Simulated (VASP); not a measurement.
# Al3C4 (P4/mmm) in VASP: a series of runs, part 2 of 2

VASP 6.6.1. Earlier steps stand in the parts before.

## Step 4: Relaxation of cell and atoms, PBE

This run uses another cell than the first one, of 12.42 Å³/atom.

Input file INCAR:

```
SYSTEM = Al3C4
PREC     = Accurate       ! precision mode
ENCUT    = 600            ! plane-wave cutoff, eV
EDIFF    = 1E-6           ! SCF threshold, eV
ISMEAR   = 0              ! smearing method
SIGMA    = 0.1            ! smearing width, eV
LREAL    = .False.        ! projectors in reciprocal space
LASPH    = .True.         ! aspherical terms in the spheres
NELM     = 80             ! most SCF steps
ALGO     = Normal         ! electronic algorithm
ISIF     = 3              ! what is computed and relaxed
LWAVE    = .False.        ! write WAVECAR
LCHARG   = .False.        ! write CHGCAR
GGA      = PE             ! functional
IBRION   = 2              ! ionic algorithm
NSW      = 90             ! ionic steps
EDIFFG   = -0.04          ! ionic threshold
```

Input file KPOINTS:

```
regular mesh
0
Gamma
  4 4 4
  0 0 0
```

Input file POSCAR:

```
Al3C4
1.0
    3.9112435800      0.0000000000      0.0000000000
    0.0000000000      3.9112435800      0.0000000000
    0.0000000000      0.0000000000      5.6853657000
Al C
3 4
Direct
    0.0000000000      0.0000000000      0.2387065300
    0.0000000000      0.0000000000      0.7612934700
    0.5000000000      0.5000000000      0.0000000000
    0.3176324500      0.3176324500      0.5000000000
    0.6823675500      0.6823675500      0.5000000000
    0.6823675500      0.3176324500      0.5000000000
    0.3176324500      0.6823675500      0.5000000000
```

Potentials or basis: VASP PAW PBE potentials, release 64 (Al, C).

On the command line:

```bash
> cat potpaw_PBE.64/Al/POTCAR potpaw_PBE.64/C/POTCAR > POTCAR
> mpirun -np 1 vasp_std > vasp.out
```

OUTCAR:

```text
SYSTEM = Al3C4
   PREC = Accurate
   ENCUT = 600
   EDIFF = 1E-6
   ISMEAR = 0
   LREAL = .False.
   LASPH = .True.
   NELM = 80
   ISIF = 3
   GGA = PE
   IBRION = 2
   NSW = 90
   EDIFFG = -0.04

 ion  position               nearest neighbor table
   1  0.000  0.000  0.239-   4 2.30   5 2.30   6 2.30   7 2.30   2 2.71   2 2.97   3 3.08   3 3.08
                             3 3.08   3 3.08
   2  0.000  0.000  0.761-   4 2.30   5 2.30   6 2.30   7 2.30   1 2.71   1 2.97   3 3.08   3 3.08
                             3 3.08   3 3.08
   3  0.500  0.500  0.000-   1 3.08   2 3.08   1 3.08   2 3.08   1 3.08   2 3.08   1 3.08   2 3.08

   4  0.318  0.318  0.500-   6 1.43   7 1.43   5 2.02   2 2.30   1 2.30
   5  0.682  0.682  0.500-   6 1.43   7 1.43   4 2.02   2 2.30   1 2.30
   6  0.682  0.318  0.500-   4 1.43   5 1.43   7 2.02   2 2.30   1 2.30
   7  0.318  0.682  0.500-   4 1.43   5 1.43   6 2.02   2 2.30   1 2.30

  LATTYP: Found a simple tetragonal cell.
 ALAT       =     3.9112435800
 C/A-ratio  =     1.4535954061

  Lattice vectors:

 A1 = (   3.9112435800,   0.0000000000,   0.0000000000)
 A2 = (   0.0000000000,   3.9112435800,   0.0000000000)
 A3 = (   0.0000000000,   0.0000000000,   5.6853657000)

Analysis of symmetry for initial positions (statically):
[... 181 lines left out ...]

  FORCE on cell =-STRESS in cart. coord.  units (eV):
  Direction    XX          YY          ZZ          XY          YZ          ZX
  --------------------------------------------------------------------------------------
  -------------------------------------------------------------------------------------
  Total        2.8606775      2.8606775     -9.2911553      0.0000000      0.0000000      0.0000000
  in kB       52.6976630     52.6976630   -171.1560172      0.0000000      0.0000000      0.0000000
  external PRESSURE =     -21.9202304 kB  Pullay stress =       0.0000000 kB
[... 104 lines left out ...]
  FREE ENERGIE OF THE ION-ELECTRON SYSTEM (eV)
  ---------------------------------------------------
  free  energy   TOTEN  =       -40.9716231535 eV

  energy  without entropy=      -40.9585711317  energy(sigma->0) =      -40.96509714

[... ionic steps 4 to 12 ...]

--------------------------------------- Ionic step       13  -------------------------------------------

 number of electron      25.0000004 magnetization

------------------------ aborting loop because EDIFF is reached ----------------------------------------
[... 77 lines left out ...]
--------------------------------------- Ionic step       15  -------------------------------------------

 number of electron      25.0000004 magnetization

 Free energy of the ion-electron system (eV)
  ---------------------------------------------------
  ext. energy  EPLUGINS =         0.00000000
  ---------------------------------------------------
  free energy    TOTEN  =       -41.87827051 eV

  energy without entropy =      -41.86142560  energy(sigma->0) =      -41.86984805

 E-fermi :   6.7400     XC(G=0): -10.5333

 val. band max:        6.7321855794   @ k =   0.5000   0.0000   0.5000
 cond. band min:       6.7650758932   @ k =   0.5000   0.2500   0.2500
 fundamental gap:      0.0328903138
 Fermi energy:         6.7399869152

 k-point     1 :       0.0000    0.0000    0.0000
  band No.  band energies     occupation
      1     -11.3029      2.00000
      2      -3.3832      2.00000
      3      -3.3832      2.00000
      4      -3.1848      2.00000
      5      -0.7741      2.00000
      6      -0.0536      2.00000
[... 365 lines left out ...]
  FREE ENERGIE OF THE ION-ELECTRON SYSTEM (eV)
  ---------------------------------------------------
  free  energy   TOTEN  =       -41.8782705139 eV

  energy  without entropy=      -41.8614255955  energy(sigma->0) =      -41.86984805

 reached required accuracy - stopping structural energy minimisation
```

CONTCAR:

```text
Al3C4
   1.00000000000000
     4.1396152352663558   -0.0000000000000000   -0.0000000000000000
     0.0000000000000000    4.1396152352663558   -0.0000000000000000
    -0.0000000000000000   -0.0000000000000000    4.7789923938683287
  Al              C
     3     4
Direct
     0.0000000000000000    0.0000000000000000    0.2598245940776164
     0.0000000000000000    0.0000000000000000    0.7401754059223835
     0.5000000000000000    0.5000000000000000    0.0000000000000000
     0.3201362040416894    0.3201362040416894    0.5000000000000000
     0.6798637959583103    0.6798637959583103    0.5000000000000000
     0.6798637959583103    0.3201362040416894    0.5000000000000000
     0.3201362040416894    0.6798637959583103    0.5000000000000000

  0.00000000E+00  0.00000000E+00  0.00000000E+00
  0.00000000E+00  0.00000000E+00  0.00000000E+00
  0.00000000E+00  0.00000000E+00  0.00000000E+00
  0.00000000E+00  0.00000000E+00  0.00000000E+00
  0.00000000E+00  0.00000000E+00  0.00000000E+00
  0.00000000E+00  0.00000000E+00  0.00000000E+00
  0.00000000E+00  0.00000000E+00  0.00000000E+00
```

Wall time 1.9 min (1 thread of AMD EPYC 9R45 (Zen 5), shared host); peak memory 0.19 GiB.

What came out:

```yaml
Free_energy: -41.8783 eV
Relaxed_volume: 11.70 Å³/atom
Relaxed_cell: a = 4.140 Å, b = 4.140 Å, c = 4.779 Å, α = 90.00°, β = 90.00°, γ = 90.00°
Space_group_after_relaxing_to_0.1_Å: P4/mmm (No. 123)
Energy_gained_by_relaxing: 190.1 meV/atom
Ionic_steps: 15
Pressure_after_relaxing: 0.0 GPa
Largest_force_after_relaxing: 0.006 eV/Å
```

Forces in eV/Å, atoms in the order of the input:
```
Al   0.000  0.000  0.004
Al   0.000  0.000 -0.004
Al   0.000  0.000  0.000
C    0.004  0.004  0.000
C   -0.004 -0.004  0.000
C   -0.004  0.004  0.000
C    0.004 -0.004  0.000
```

Stress tensor (GPa, compression positive):
```
-0.03  0.00  0.00
 0.00 -0.03  0.00
 0.00  0.00  0.09
```

Step by step:
| step | energy change (eV) | largest force (eV/Å) | pressure (GPa) | volume (Å³) |
| --- | --- | --- | --- | --- |
| 1 | 0.0000 | 2.6792 | -2.19 | 86.97 |
| 2 | 0.3626 | 4.7283 | -10.61 | 84.65 |
| 3 | -0.4237 | 1.1599 | -9.09 | 86.09 |
| 4 | -0.7938 | 1.4877 | 5.50 | 77.84 |
| 5 | -0.8035 | 1.4094 | 3.17 | 78.90 |
| 6 | -1.0090 | 1.8411 | 9.99 | 77.83 |
| 7 | -1.0358 | 1.0121 | 8.11 | 78.08 |
| 8 | -1.2326 | 0.6612 | 4.27 | 79.86 |
| 9 | -1.3234 | 0.3687 | 1.02 | 81.58 |
| 10 | -1.3255 | 0.2212 | -0.11 | 82.15 |
| 11 | -1.3271 | 0.2742 | 0.39 | 81.90 |
| 12 | -1.3271 | 0.2566 | 0.25 | 81.97 |
| 13 | -1.3300 | 0.1021 | -0.26 | 81.95 |
| 14 | -1.3302 | 0.0578 | -0.15 | 81.95 |
| 15 | -1.3304 | 0.0061 | 0.01 | 81.89 |

Final structure:
```cif
data_structure
_symmetry_space_group_name_H-M 'P 1'
_symmetry_Int_Tables_number 1
_cell_length_a 4.1396
_cell_length_b 4.1396
_cell_length_c 4.7790
_cell_angle_alpha 90.000
_cell_angle_beta 90.000
_cell_angle_gamma 90.000
_cell_volume 81.89
loop_
_atom_site_label
_atom_site_type_symbol
_atom_site_fract_x
_atom_site_fract_y
_atom_site_fract_z
_atom_site_occupancy
Al1 Al 0.00000 0.00000 0.25982 1
Al2 Al 0.00000 0.00000 0.74018 1
Al3 Al 0.50000 0.50000 0.00000 1
C1 C 0.32014 0.32014 0.50000 1
C2 C 0.67986 0.67986 0.50000 1
C3 C 0.67986 0.32014 0.50000 1
C4 C 0.32014 0.67986 0.50000 1
```

Caveat: the k points lie up to 0.38 Å⁻¹ apart in the final cell; the highest band isn't always empty, so the run may have too few bands; a cell axis changed by over 15 % at a fixed basis, so the end point is rough.

## Step 5: Single point, PBE, collinear spin

Input file INCAR:

```
PREC = Accurate
ENCUT = 520
EDIFF = 1E-6
ISMEAR = 0
SIGMA = 0.1
LREAL = F
LASPH = T
NELM = 150
ALGO = Normal
ISIF = 2
LWAVE = F
LCHARG = F
ISPIN = 2
MAGMOM = 0 0 0 1 1 1 1
LORBIT = 11
GGA = PE
NBANDS = 26
```

Input file KPOINTS:

```
Automatic mesh
0
Gamma
  4 4 4
```

Input file POSCAR:

```
Al3C4
1.0
    4.1396000705      0.0000000000      0.0000000000
    0.0000000000      4.1396000705      0.0000000000
    0.0000000000      0.0000000000      4.7833101915
Al C
3 4
Direct
    0.0000000000      0.0000000000      0.2599463490
    0.0000000000      0.0000000000      0.7400536510
    0.5000000000      0.5000000000      0.0000000000
    0.3203806562      0.3203806562      0.5000000000
    0.6796193438      0.6796193438      0.5000000000
    0.6796193438      0.3203806562      0.5000000000
    0.3203806562      0.6796193438      0.5000000000
```

On the command line:

```bash
> cat potpaw_PBE.64/Al/POTCAR potpaw_PBE.64/C/POTCAR > POTCAR
> mpirun -np 1 vasp_std > vasp.out
```

Run time: 33 s. Hardware: 1 thread of AMD EPYC 9R45 (Zen 5), shared host; peak memory 0.2 GiB.

Results (log left out):

```
Free energy                                           : -41.8702 eV
Pressure                                              : 0.2 GPa
Largest force                                         : 0.089 eV/Å
Net moment                                            : 0.00 μB per cell
Valence electrons inside the program's atomic spheres : Al 0.77, 0.68 (equal values listed once); C 2.46
```

Forces in eV/Å, atoms in the order of the input:
```
Al   0.000  0.000  0.000
Al   0.000  0.000  0.000
Al   0.000  0.000  0.000
C   -0.063 -0.063  0.000
C    0.063  0.063  0.000
C    0.063 -0.063  0.000
C   -0.063  0.063  0.000
```

Stress tensor (GPa, compression positive):
```
 0.33  0.00  0.00
 0.00  0.33  0.00
 0.00  0.00 -0.08
```

Levels at points of the mesh, in eV from the Fermi level:
Spin up:
```csv
k point,band 9,band 10,band 11,band 12,band 13,band 14,band 15,band 16
"(0.00, 0.00, 0.00)",-3.07,-2.60,-1.13,-1.13,0.26,1.83,1.83,2.68
"(0.50, 0.00, 0.00)",-3.72,-3.62,-3.09,-0.40,0.71,2.35,3.63,3.70
"(0.50, 0.50, 0.00)",-2.35,-2.35,-1.98,-1.98,-1.51,-0.82,-0.21,-0.21
"(0.00, 0.00, 0.50)",-2.94,-2.53,-2.33,-2.33,0.93,2.07,3.16,3.86
"(0.50, 0.00, 0.50)",-3.89,-1.26,-0.58,-0.01,0.60,0.89,3.50,3.58
"(0.50, 0.50, 0.50)",-3.93,-2.85,-1.28,-1.28,0.87,2.76,2.76,3.12
```
Spin down:
```
           k point  band 10  band 11  band 12  band 13  band 14  band 15
(0.00, 0.00, 0.00)    -2.60    -1.13    -1.13     0.26     1.83     1.83
(0.50, 0.00, 0.00)    -3.62    -3.09    -0.40     0.71     2.35     3.63
(0.50, 0.50, 0.00)    -2.35    -1.98    -1.98    -1.51    -0.82    -0.21
(0.00, 0.00, 0.50)    -2.53    -2.33    -2.33     0.93     2.07     3.16
(0.50, 0.00, 0.50)    -1.26    -0.58    -0.01     0.60     0.89     3.50
(0.50, 0.50, 0.50)    -2.85    -1.28    -1.28     0.87     2.76     2.76
```

Caveat: the k points lie up to 0.38 Å⁻¹ apart.

## Step 6: Single point, PBE

This run uses another cell than the first one, of the same volume but with other edges.

Input file INCAR:

```
SYSTEM = Al3C4
ALGO = Normal
EDIFF = 1E-6
ENCUT = 520
GGA = PE
ISIF = 2
ISMEAR = 0
LASPH = .TRUE.
LCHARG = .FALSE.
LREAL = .FALSE.
LWAVE = .FALSE.
NBANDS = 22
NELM = 80
PREC = Accurate
SIGMA = 0.1
```

Input file KPOINTS:

```
k-points
0
G
  10 10 8
  0 0 0
```

Input file POSCAR:

```
Al3C4
1.0
    4.0889974779      0.0000000000      0.0000000000
    0.0000000000      4.0889974779      0.0000000000
    0.0000000000      0.0000000000      4.9038085293
Al C
3 4
Direct
    0.0000000000      0.0000000000      0.2599071012
    0.0000000000      0.0000000000      0.7400928988
    0.5000000000      0.5000000000      0.0000000000
    0.3189945136      0.3189945136      0.5000000000
    0.6810054864      0.6810054864      0.5000000000
    0.6810054864      0.3189945136      0.5000000000
    0.3189945136      0.6810054864      0.5000000000
```

Potentials or basis: VASP PAW PBE potentials, release 64 (Al, C).

On the command line:

```bash
> cat potpaw_PBE.64/Al/POTCAR potpaw_PBE.64/C/POTCAR > POTCAR
> mpirun -np 1 vasp_std > vasp.out
```

Run time: 59 s. Hardware: 1 thread of AMD EPYC 9R45 (Zen 5), shared host; peak memory 0.24 GiB.

It converged, with:

| Property | Result |
| --- | --- |
| Free energy | -41.9644 eV |
| Pressure | 0.2 GPa |
| Largest force | 0.089 eV/Å |
| Band gap on the k mesh | zero (an odd number of electrons rules out a gap without spin polarisation) |

Forces on the atoms (eV/Å):
```
Al   0.000  0.000 -0.001
Al   0.000  0.000  0.001
Al   0.000  0.000  0.000
C   -0.063 -0.063  0.000
C    0.063  0.063  0.000
C    0.063 -0.063  0.000
C   -0.063  0.063  0.000
```

Stress tensor (GPa, compression positive):
```
 0.29  0.00  0.00
 0.00  0.29  0.00
 0.00  0.00 -0.09
```

Levels at points of the mesh, in eV from the Fermi level:
| k point | band 9 | band 10 | band 11 | band 12 | band 13 | band 14 | band 15 | band 16 |
| --- | --- | --- | --- | --- | --- | --- | --- | --- |
| (0.00, 0.00, 0.00) | -3.06 | -2.42 | -1.15 | -1.15 | 0.48 | 1.80 | 1.80 | 2.56 |
| (0.50, 0.00, 0.00) | -3.85 | -3.82 | -3.17 | -0.34 | 0.85 | 2.29 | 3.73 | 3.79 |
| (0.50, 0.50, 0.00) | -2.46 | -2.46 | -1.97 | -1.97 | -1.52 | -1.03 | -0.28 | -0.28 |
| (0.00, 0.00, 0.50) | -2.95 | -2.36 | -2.21 | -2.21 | 0.81 | 1.54 | 3.19 | 4.02 |
| (0.50, 0.00, 0.50) | -3.86 | -1.09 | -0.92 | -0.09 | 0.72 | 1.02 | 3.07 | 3.69 |
| (0.50, 0.50, 0.50) | -3.92 | -2.75 | -1.20 | -1.20 | 0.52 | 2.45 | 2.45 | 2.89 |

## Step 7: Overview

| task | spin | cell | k mesh | cutoff (eV) | gap on the mesh (eV) | pressure (GPa) | largest force (eV/Å) |
| --- | --- | --- | --- | --- | --- | --- | --- |
| single point | off | a = 4.140, b = 4.140, c = 4.783 Å, 7 atoms, atomic positions A | 4 × 4 × 4 | 520 | none | 0.2 | 0.09 |
| single point | off | a = 3.911, b = 3.911, c = 5.685 Å, 7 atoms, atomic positions B | 4 × 4 × 4 | 520 | none | -2.1 | 2.68 |
| relaxation of cell and atoms | off | relaxed from a = 3.911, b = 3.911, c = 5.685 Å, 7 atoms, atomic positions B | 4 × 4 × 4 | 600 | - | 0.0 | 0.01 |
| single point | collinear | a = 4.140, b = 4.140, c = 4.783 Å, 7 atoms, atomic positions A | 4 × 4 × 4 | 520 | none | 0.2 | 0.09 |
| single point | off | a = 4.089, b = 4.089, c = 4.904 Å, 7 atoms, atomic positions A | 10 × 10 × 8 | 520 | none | 0.2 | 0.09 |

Alike in all rows: level PBE; potentials or basis VASP PAW PBE potentials, release 64 (Al, C); smearing gaussian 0.1 eV.

Caveats: some runs use coarse meshes; forces of over 1 eV/Å act on the atoms, so gaps and moduli don't describe the material at rest (at least some runs); the highest band isn't always empty, so the run may have too few bands (at least some runs); a cell axis changed by over 15 % at a fixed basis, so the end point is rough (at least some runs).

Absolute energies hang on the potentials; compare differences alone.

Checking the settings:

There is a warning in the output of one of the VASP runs behind these results (Al3C4, PBE, 4×4×4 mesh):

```
Your highest band is occupied at some k-points! Unless you are
performing a calculation for an insulator or semiconductor, without
unoccupied bands, you have included TOO FEW BANDS!! Please increase
the parameter NBANDS in file INCAR to ensure that the highest band
is unoccupied at all k-points. It is always recommended to include
a few unoccupied bands to accelerate the convergence of
molecular-dynamics runs (even for insulators or semiconductors),
since the presence of unoccupied bands improves wavefunction
prediction and helps to suppress 'band-crossings'.
```

With 16 bands the highest one wasn't always empty. A run without an empty band can't tell whether further states should be occupied, and if they should, its results are off.

So the calculation was run again with this line in the INCAR, and nothing else changed:

```
NBANDS = 23
```

The warning no longer appears.

|  | first run | second run |
| --- | --- | --- |
| energy per atom, σ → 0 (eV) | -5.9814 | -5.9814 |
| relaxed volume per atom (Å³) | 11.70 | 11.70 |
| relaxed length of the first cell vector (Å) | 4.140 | 4.140 |
| relaxed length of the third cell vector (Å) | 4.779 | 4.779 |

Here the values hardly move, which could only be known by checking.

Both runs used VASP 6.6.1, the later one in a build with local bug fixes. The second took 168 s on one core of an Intel Xeon 6975P-C, on a shared host.
